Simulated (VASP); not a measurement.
# Eu6C3N6Cl5 (a cell with a defect) in VASP: single point with PBEsol

Aim: the single point of Eu6C3N6Cl5 (a cell with a defect) with PBEsol.

Program: VASP 6.6.1. These are calculated values, not measurements. Logs are shortened: lines on timing, memory, paths and dates and some standing lists are left out, and cuts for length are marked.

**1. The cell of the first run**

The cell holds a defect, 20 atoms: a = 7.048 Å, b = 7.800 Å, c = 7.800 Å, α = 104.55°, β = 95.30°, γ = 95.30°.

**2. Single point, PBEsol, collinear spin, ferromagnetic start**

The input, INCAR:

```
PREC = Accurate
ENCUT = 520
EDIFF = 1E-7
ISMEAR = 0
SIGMA = 0.02
LREAL = Auto
LASPH = True
NELM = 150
ALGO = Normal
ISIF = 2
LWAVE = False
LCHARG = False
ISPIN = 2
MAGMOM = 7.35 7.35 7.35 7.35 7.35 7.35 0 0 0 0 0 0 0 0 0 0 0 0 0 0
LORBIT = 11
LMAXMIX = 6
GGA = PS
NBANDS = 110
KPAR = 2
```

The input, KPOINTS:

```
Automatic mesh
0
Gamma
  2 2 2
  0.5 0.5 0.5
```

The input, POSCAR:

```
Eu6C3N6Cl5
1.0
    1.0308003888      0.0000000000     -6.9717596893
   -4.7726051498     -6.1694517148      0.0223326537
   -4.7726051498      6.1694517148      0.0223326537
Eu C N Cl
6 3 6 5
Direct
    0.2667578479      0.0164615128      0.3488663347
    0.2684772863      0.3497118777      0.0156384584
    0.2685682830      0.6832814629      0.6822086834
    0.7307451181      0.6563109444      0.9887886131
    0.7329508022      0.9841879633      0.6469664763
    0.7328093177      0.3146735495      0.3166214895
    0.5004896823      0.3343740818      0.6667490932
    0.5017512680      0.6678842681      0.3336613182
    0.5019037746      0.0012164681      0.0002662790
    0.5542353840      0.2168055144      0.5491808938
    0.5554492308      0.5490380849      0.2172837104
    0.5556935945      0.8848720955      0.8814441786
    0.4467825638      0.4519166929      0.7843458820
    0.4457819735      0.7845392154      0.4506034379
    0.4458366814      0.1181017527      0.1169040261
    0.8487329184      0.2968530148      0.9590877808
    0.8488508157      0.6266986207      0.6292660421
    0.1486070985      0.7102833613      0.0427353000
    0.1498252627      0.0401824474      0.7030925835
    0.1497332361      0.3707233237      0.3724670435
```

Potentials or basis: VASP PAW PBE potentials, release 64 (Eu, C, N, Cl).

On the command line:

```
cat potpaw_PBE.64/Eu/POTCAR potpaw_PBE.64/C/POTCAR potpaw_PBE.64/N/POTCAR potpaw_PBE.64/Cl/POTCAR > POTCAR
mpirun -np 4 vasp_std > vasp.out
```

OUTCAR:

```text
PREC = Accurate
   ENCUT = 520
   EDIFF = 1E-7
   ISMEAR = 0
   LREAL = Auto
   LASPH = True
   NELM = 150
   ISIF = 2
   ISPIN = 2
   LORBIT = 11
   GGA = PS

 ion  position               nearest neighbor table
   1  0.267  0.016  0.349-  14 2.54  15 2.54  10 2.57  18 2.92  19 2.92  20 2.92
   2  0.268  0.350  0.016-  15 2.53  13 2.53  11 2.57  16 2.93  20 2.95  19 2.96  18 2.97
   3  0.269  0.683  0.682-  14 2.53  13 2.53  12 2.57  17 2.93  19 2.95  20 2.96  18 2.97
   4  0.731  0.656  0.989-  12 2.52  11 2.52  13 2.58  18 2.91  16 2.96  17 2.96
   5  0.733  0.984  0.647-  10 2.53  12 2.54  14 2.55  19 2.91  17 2.95  16 2.97
   6  0.733  0.315  0.317-  10 2.53  11 2.54  15 2.55  20 2.91  16 2.95  17 2.97
   7  0.500  0.334  0.667-  13 1.24  10 1.24
   8  0.502  0.668  0.334-  14 1.24  11 1.24
   9  0.502  0.001  0.000-  15 1.24  12 1.24
  10  0.554  0.217  0.549-   7 1.24   6 2.53   5 2.53   1 2.57
  11  0.555  0.549  0.217-   8 1.24   4 2.52   6 2.54   2 2.57
  12  0.556  0.885  0.881-   9 1.24   4 2.52   5 2.54   3 2.57
  13  0.447  0.452  0.784-   7 1.24   3 2.53   2 2.53   4 2.58
  14  0.446  0.785  0.451-   8 1.24   3 2.53   1 2.54   5 2.55
  15  0.446  0.118  0.117-   9 1.24   2 2.53   1 2.54   6 2.55
  16  0.849  0.297  0.959-   2 2.93   6 2.95   4 2.96   5 2.97
  17  0.849  0.627  0.629-   3 2.93   5 2.95   4 2.96   6 2.97
  18  0.149  0.710  0.043-   4 2.91   1 2.92   2 2.97   3 2.97
  19  0.150  0.040  0.703-   5 2.91   1 2.92   3 2.95   2 2.96
  20  0.150  0.371  0.372-   6 2.91   1 2.92   2 2.95   3 2.96

  LATTYP: Found a base centered monoclinic cell.
 ALAT       =     9.5453148012
 B/A-ratio  =     1.2926659504
 C/A-ratio  =     0.7383257315
 COS(beta)  =    -0.1508909857

  Lattice vectors:

 A1 = (  -4.7726051498,  -6.1694517148,   0.0223326537)
 A2 = (  -4.7726051498,   6.1694517148,   0.0223326537)
 A3 = (   1.0308003888,   0.0000000000,  -6.9717596893)

Analysis of symmetry for initial positions (statically):
=====================================================================
 Subroutine PRICEL returns:
 Original cell was already a primitive cell.

 Routine SETGRP: Setting up the symmetry group for a
 base centered monoclinic supercell.

 Subroutine GETGRP returns: Found  1 space group operations
 (whereof  1 operations were pure point group operations)
 out of a pool of  4 trial point group operations.

The static configuration has the point symmetry C_1 .

Analysis of symmetry for dynamics (positions and initial velocities):
=====================================================================
 Subroutine PRICEL returns:
 Original cell was already a primitive cell.

 Routine SETGRP: Setting up the symmetry group for a
 base centered monoclinic supercell.

 Subroutine GETGRP returns: Found  1 space group operations
 (whereof  1 operations were pure point group operations)
 out of a pool of  4 trial point group operations.

The dynamic configuration has the point symmetry C_1 .

Analysis of structural, dynamic, and magnetic symmetry:
=====================================================================
 Subroutine PRICEL returns:
 Original cell was already a primitive cell.

 Routine SETGRP: Setting up the symmetry group for a
 base centered monoclinic supercell.

 Subroutine GETGRP returns: Found  1 space group operations
 (whereof  1 operations were pure point group operations)
 out of a pool of  4 trial point group operations.

The overall configuration has the point symmetry C_1 .

 Subroutine INISYM returns: Found  1 space group operations
 (whereof  1 operations are pure point group operations),
 and found     1 'primitive' translations

----------------------------------------------------------------------------------------

                                     Primitive cell

  volume of cell :     410.2739

  direct lattice vectors                    reciprocal lattice vectors
     1.030800389  0.000000000 -6.971759689    -0.000671650  0.000000000 -0.143535116
    -4.772605150 -6.169451715  0.022332654    -0.104837118 -0.081044479 -0.015500555
    -4.772605150  6.169451715  0.022332654    -0.104837118  0.081044479 -0.015500555

  length of vectors
     7.047551533  7.800025200  7.800025200     0.143536688  0.133414002  0.133414002

  position of ions in fractional coordinates (direct lattice)
     0.266757848  0.016461513  0.348866335
     0.268477286  0.349711878  0.015638458
     0.268568283  0.683281463  0.682208683
     0.730745118  0.656310944  0.988788613
     0.732950802  0.984187963  0.646966476
     0.732809318  0.314673550  0.316621490
[... 12 lines left out ...]
     0.149825263  0.040182447  0.703092584
     0.149733236  0.370723324  0.372467044

[... 38 lines left out ...]
  Length of vectors
     0.071768344  0.066707001  0.066707001

  Shift w.r.t. Gamma in fractional coordinates (k-lattice)
     0.500000000  0.500000000  0.500000000

 Subroutine IBZKPT returns following result:
 ===========================================

 Found      4 irreducible k-points:

 Following reciprocal coordinates:
            Coordinates               Weight
  0.250000  0.250000  0.250000      2.000000
 -0.250000  0.250000  0.250000      2.000000
  0.250000 -0.250000  0.250000      2.000000
 -0.250000 -0.250000  0.250000      2.000000
   k-points           NKPTS =      4   k-points in BZ     NKDIM =      4   number of bands    NBANDS=    110
   number of dos      NEDOS =    301   number of ions     NIONS =     20
   total plane-waves  NPLWV = 194400
   dimension x,y,z NGX =    54 NGY =   60 NGZ =   60
   dimension x,y,z NGXF=   108 NGYF=  120 NGZF=  120
   ions per type =               6   3   6   5
   NGX,Y,Z   is equivalent  to a cutoff of  12.74, 12.79, 12.79 a.u.
   NGXF,Y,Z  is equivalent  to a cutoff of  25.48, 25.58, 25.58 a.u.
 SYSTEM =  unknown system
   PREC   = accura    normal or accurate (medium, high low for compatibility)
   ISTART =      0    job   : 0-new  1-cont  2-samecut
   ICHARG =      2    charge: 1-file 2-atom 10-const
   ISPIN  =      2    spin polarized calculation?
   LNONCOLLINEAR =      F non collinear calculations
   LSORBIT =      F    spin-orbit coupling
   LASPH  =      T    aspherical Exc in radial PAW
   ENCUT  =  520.0 eV  38.22 Ry    6.18 a.u.  13.10 14.50 14.50*2*pi/ulx,y,z
   NELM   =    150;   NELMIN=  2; NELMDL= -5     # of ELM steps
   EDIFF  = 0.1E-06   stopping-criterion for ELM
   LREAL  =      T    real-space projection
   EDIFFG = 0.1E-05   stopping-criterion for IOM
   NSW    =      0    number of steps for IOM
   IBRION =     -1    ionic relax: 0-MD 1-quasi-New 2-CG
   NFREE  =      0    steps in history (QN), initial steepest desc. (CG)
   ISIF   =      2    stress and relaxation
   ISYM   =      2    0-nonsym 1-usesym 2-fastsym
   POTIM  = 0.5000    time-step for ionic-motion
   TEBEG  =    0.0;   TEEND  =   0.0 temperature during run
   PSTRESS=    0.0 pullay stress
   NELECT =     179.0000    total number of electrons
   NUPDOWN=      -1.0000    fix difference up-down
   EMIN   =  10.00;   EMAX   =-10.00  energy-range for DOS
   EFERMI =   0.00;   METHOD = LEGACY
   ISMEAR =     0;   SIGMA  =   0.02  broadening in eV -4-tet -1-fermi 0-gaus
   EFERMI_NEDOS =   21; number of points for ismear=-14 and -15
   IALGO  =     38    algorithm
   IMIX   =      4    mixing-type and parameters
     AMIX     =   0.40;   BMIX     =  1.00
     AMIX_MAG =   1.60;   BMIX_MAG =  1.00
  volume/ion in A,a.u.               =      20.51       138.43
  Fermi-wavevector in a.u.,A,eV,Ry     =   1.241656  2.346389 20.976225  1.541709
  Thomas-Fermi vector in A             =   2.376044
   LORBIT       =     11    0 simple, 1 ext, 2 COOP (PROOUT), +10 PAW based schemes
   GGA     = PS    functional components
   LHFCALC =     F    Hartree Fock is set to
   AEXX    =    0.0000 exact exchange contribution
   IVDW    =     0    specifies the selected vdW correction
   LEPSILON=     F    determine dielectric tensor
   LRPA    =     F    only Hartree local field effects (RPA)
 spin polarized calculation
 Gauss-broadening in eV      SIGMA  =   0.02
  energy-cutoff  :      520.00
  volume of cell :      410.27
 maximum number of plane-waves:     11058
 NGX is ok and might be reduce to    54
   NGX = 27   NGY = 29   NGZ = 29

 number of electron     179.0000001 magnetization      40.9999991

 Free energy of the ion-electron system (eV)
  ---------------------------------------------------
  ext. energy  EPLUGINS =         0.00000000
  ---------------------------------------------------
  free energy    TOTEN  =      -188.48062294 eV

  energy without entropy =     -188.48062294  energy(sigma->0) =     -188.48062294

 E-fermi :   4.2096     XC(G=0):  -9.4329

 val. band max:        4.1071584554   @ k =   0.2500  -0.2500   0.2500
 cond. band min:       5.2432440463   @ k =   0.2500  -0.2500   0.2500
 fundamental gap:      1.1360855909
 Fermi energy:         4.2095744857

 spin component 1

 k-point     1 :       0.2500    0.2500    0.2500
  band No.  band energies     occupation
      1     -37.5217      1.00000
      2     -37.5155      1.00000
      3     -37.5091      1.00000
      4     -37.5074      1.00000
      5     -37.5034      1.00000
      6     -37.4698      1.00000
[... 405 lines left out ...]
    100       3.9824      1.00000
    101       3.9874      1.00000
 Fermi energy:         4.2095744857

 spin component 2

 k-point     1 :       0.2500    0.2500    0.2500
  band No.  band energies     occupation
      1     -34.4535      1.00000
      2     -34.4424      1.00000
      3     -34.4423      1.00000
      4     -34.4350      1.00000
      5     -34.4313      1.00000
      6     -34.4058      1.00000
[... 405 lines left out ...]
    100       8.4347      0.00000
    101       8.4513      0.00000
 [bands above 101 left out]

------------------------ aborting loop because EDIFF is reached ----------------------------------------

  FORCE on cell =-STRESS in cart. coord.  units (eV):
  Direction    XX          YY          ZZ          XY          YZ          ZX
  --------------------------------------------------------------------------------------
  -------------------------------------------------------------------------------------
  Total       -1.3818395     -1.9373103     -2.3133570      0.0029831      0.0009686     -0.2478197
  in kB       -5.3962775     -7.5654692     -9.0339842      0.0116495      0.0037826     -0.9677708
  external PRESSURE =      -7.3319103 kB  Pullay stress =       0.0000000 kB

 VOLUME and BASIS-vectors are now :
 -----------------------------------------------------------------------------
  energy-cutoff  :      520.00
  volume of cell :      410.27
      direct lattice vectors                 reciprocal lattice vectors
     1.030800389  0.000000000 -6.971759689    -0.000671650  0.000000000 -0.143535116
    -4.772605150 -6.169451715  0.022332654    -0.104837118 -0.081044479 -0.015500555
    -4.772605150  6.169451715  0.022332654    -0.104837118  0.081044479 -0.015500555

 POSITION                                       TOTAL-FORCE (eV/Angst)
 -----------------------------------------------------------------------------------
     -1.46859      2.05076     -1.85161         0.040720     -0.000909     -0.075856
     -1.46693     -2.06105     -1.86360        -0.004353      0.011196     -0.014820
     -6.24011     -0.00662     -1.84190        -0.003891     -0.011044     -0.014069
     -7.09816      2.05120     -5.05784        -0.044800     -0.000674      0.038673
     -7.02933     -2.08047     -5.07353         0.008088      0.033543      0.043993
     -2.25754      0.01202     -5.09487         0.010800     -0.033637      0.040752
[... 12 lines left out ...]
     -3.39292      4.08979     -1.02795        -0.000318      0.004686      0.010333
     -3.39261      0.01076     -1.02731        -0.001490     -0.001309      0.010059
 -----------------------------------------------------------------------------------
    total drift:                                0.022146     -0.001124      0.009618

  FREE ENERGIE OF THE ION-ELECTRON SYSTEM (eV)
  ---------------------------------------------------
  free  energy   TOTEN  =      -188.4806229368 eV

  energy  without entropy=     -188.4806229368  energy(sigma->0) =     -188.48062294

 total charge

# of ion       s       p       d       f       tot
--------------------------------------------------
    1        2.024   5.741   0.272   6.733  14.770
    2        2.022   5.744   0.273   6.741  14.779
    3        2.022   5.744   0.273   6.741  14.779
    4        2.024   5.740   0.269   6.735  14.768
    5        2.024   5.740   0.271   6.732  14.767
    6        2.024   5.740   0.271   6.732  14.767
[... 12 lines left out ...]
   19        1.583   3.542   0.000   0.000   5.125
   20        1.583   3.542   0.000   0.000   5.125
--------------------------------------------------
tot         30.371  73.077   1.627  40.413 145.488

 magnetization (x)

# of ion       s       p       d       f       tot
--------------------------------------------------
    1       -0.016  -0.107   0.035   6.694   6.606
    2       -0.013  -0.104   0.053   6.699   6.635
    3       -0.013  -0.104   0.053   6.699   6.635
    4       -0.015  -0.107   0.038   6.695   6.611
    5       -0.015  -0.108   0.039   6.692   6.609
    6       -0.015  -0.108   0.039   6.692   6.609
[... 12 lines left out ...]
   19       -0.003  -0.027   0.000   0.000  -0.030
   20       -0.003  -0.027   0.000   0.000  -0.030
--------------------------------------------------
tot         -0.133  -0.871   0.257  40.171  39.425
```

Run time: 21 min. Hardware: 4 MPI ranks of AMD EPYC 7R43 (Zen 3), shared host; peak memory 0.44 GiB.

Results:

```yaml
Free_energy: -188.4806 eV
Pressure: -0.7 GPa
Largest_force: 0.205 eV/Å
Net_moment: 41.00 μB per cell
Site_moments: Eu +6.61, +6.63 (equal values listed once); C +0.01, +0.02 (equal values listed once); N -0.03; Cl -0.02, -0.03 (equal values listed once) μB
Valence_electrons_inside_the_program's_atomic_spheres: Eu 14.77, 14.78 (equal values listed once); C 2.68; N 3.87, 3.86 (equal values listed once); Cl 5.12
```

Forces on the atoms (eV/Å):
```
Eu   0.041 -0.001 -0.076
Eu  -0.004  0.011 -0.015
Eu  -0.004 -0.011 -0.014
Eu  -0.045 -0.001  0.039
Eu   0.008  0.034  0.044
Eu   0.011 -0.034  0.041
C    0.030  0.002 -0.013
C   -0.032 -0.063 -0.049
C   -0.031  0.062 -0.049
N    0.152  0.000 -0.056
N    0.201  0.022 -0.032
N    0.200 -0.022 -0.030
N   -0.169 -0.001  0.054
N   -0.169  0.056  0.077
N   -0.171 -0.057  0.078
Cl  -0.009 -0.011 -0.014
Cl  -0.010  0.012 -0.013
Cl   0.004  0.000  0.006
Cl   0.000  0.005  0.010
Cl  -0.001 -0.001  0.010
```

Levels at points of the mesh, in eV from the Fermi level:
Spin up:
| k point | band 102 | band 103 | band 104 | band 105 |
| --- | --- | --- | --- | --- |
| (0.25, 0.25, 0.25) | -0.22 | -0.22 | -0.21 | -0.19 |
Spin down:
```
           k point  band 67  band 68  band 69  band 70  band 71  band 72
(0.25, 0.25, 0.25)    -3.81    -3.80    -0.15     1.15     1.28     1.48
```

Caveat: the k points lie up to 0.45 Å⁻¹ apart; the highest band isn't always empty, so the run may have too few bands; the PAW data sets were made with another functional, which shifts forces and pressure a little; spin-orbit coupling is left out, which moves the levels of the heavy elements; semilocal functionals describe open f shells poorly, which spoils levels, moments and volumes. The state reached can hang on the start; a lower one may exist.

Refining the calculation:

The output of the VASP run above holds a warning:

```
Your highest band is occupied at some k-points! Unless you are
performing a calculation for an insulator or semiconductor, without
unoccupied bands, you have included TOO FEW BANDS!! Please increase
the parameter NBANDS in file INCAR to ensure that the highest band
is unoccupied at all k-points. It is always recommended to include
a few unoccupied bands to accelerate the convergence of
molecular-dynamics runs (even for insulators or semiconductors),
since the presence of unoccupied bands improves wavefunction
prediction and helps to suppress 'band-crossings'.
```

With 110 bands the highest one wasn't always empty. A run without an empty band can't tell whether further states should be occupied, and if they should, its results are off.

So the calculation was run again with this line in the INCAR, all else as before:

```
NBANDS = 154
```

The warning no longer appears.

|  | first run | second run |
| --- | --- | --- |
| energy per atom, σ → 0 (eV) | -9.4240 | -9.4353 |
| pressure (GPa) | -0.73 | -0.76 |
| size of the cell's net moment (μB) | 41.00 | 43.00 |
| largest force on an atom (eV/Å) | 0.205 | 0.173 |

With the change the net moment rises by 2.00 μB and the energy per atom falls by 0.0113 eV. As far as this setting goes, the second run's values are the better ones. The other settings and the input cell are as before, and weren't tested.

Both runs used VASP 6.6.1, the later one in a build with local bug fixes that don't change this comparison. The second took 20 min on one core of an Intel Xeon 6975P-C, on a shared host.
